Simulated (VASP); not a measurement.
A run of VASP 6.6.1 is set up as follows.

The input INCAR:

```
ALGO = Normal
DIPOL = 0.5 0.5 0.301
EDIFF = 1E-8
ENCUT = 520
GGA = PE
IBRION = 8
IDIPOL = 3
ISIF = 2
ISMEAR = 0
LASPH = True
LCHARG = False
LDIPOL = True
LREAL = False
LWAVE = False
NELM = 100
NSW = 1
PREC = Accurate
SIGMA = 0.01
```

KPOINTS

```
k-points
0
Gamma
  12 12 1
```

POSCAR

```
SnSe2
1.0
    3.8683673577     -0.0000002887      0.0000000000
   -1.9341834288      3.3501045473      0.0000000000
    0.0000000000      0.0000000000     29.9370000000
Sn Se
1 2
Direct
    0.0000000000      0.0000000000      0.3006310000
    0.6666666667      0.3333333333      0.3539143596
    0.3333333333      0.6666666667      0.2473476404
```

Potentials or basis: VASP PAW PBE potentials, release 64 (Sn_d, Se).

Launch:

```sh
$ cat potpaw_PBE.64/Sn_d/POTCAR potpaw_PBE.64/Se/POTCAR > POTCAR
$ mpirun -np 1 vasp_std > vasp.out
```

(1) Predict the highest phonon frequency at Γ, LO-TO splitting left out.

(2) What does it give for the most unstable mode?

Results:

(1) 243 cm⁻¹.

(2) 43i cm⁻¹.

Caveat: some modes are imaginary.

Checking the settings:

A setting needs another look in the VASP run above. The input combines linear response with the dipole correction (LDIPOL). VASP 6.6.1 accepts that, but its response along the slab's normal is then wrong, which can show as a false mode. The response step should run without the correction, or use finite differences.

The run was repeated with DIPOL, IDIPOL and LDIPOL removed from the response step, and nothing else changed.

|  | first run | second run |
| --- | --- | --- |
| lowest mode of the calculated cell (cm⁻¹) | -43 | 0 |
| highest mode of the calculated cell (cm⁻¹) | 243 | 248 |

A negative frequency stands for an imaginary one. With the change the lowest mode rises by 43 cm⁻¹. As far as this setting goes, the second run's values are the better ones. The other settings and the input cell are as before, and weren't tested.

Both runs used VASP 6.6.1, the later one in a build with local bug fixes that don't change this comparison. The second took 22 min on one core of an Intel Xeon 6975P-C, on a shared host.
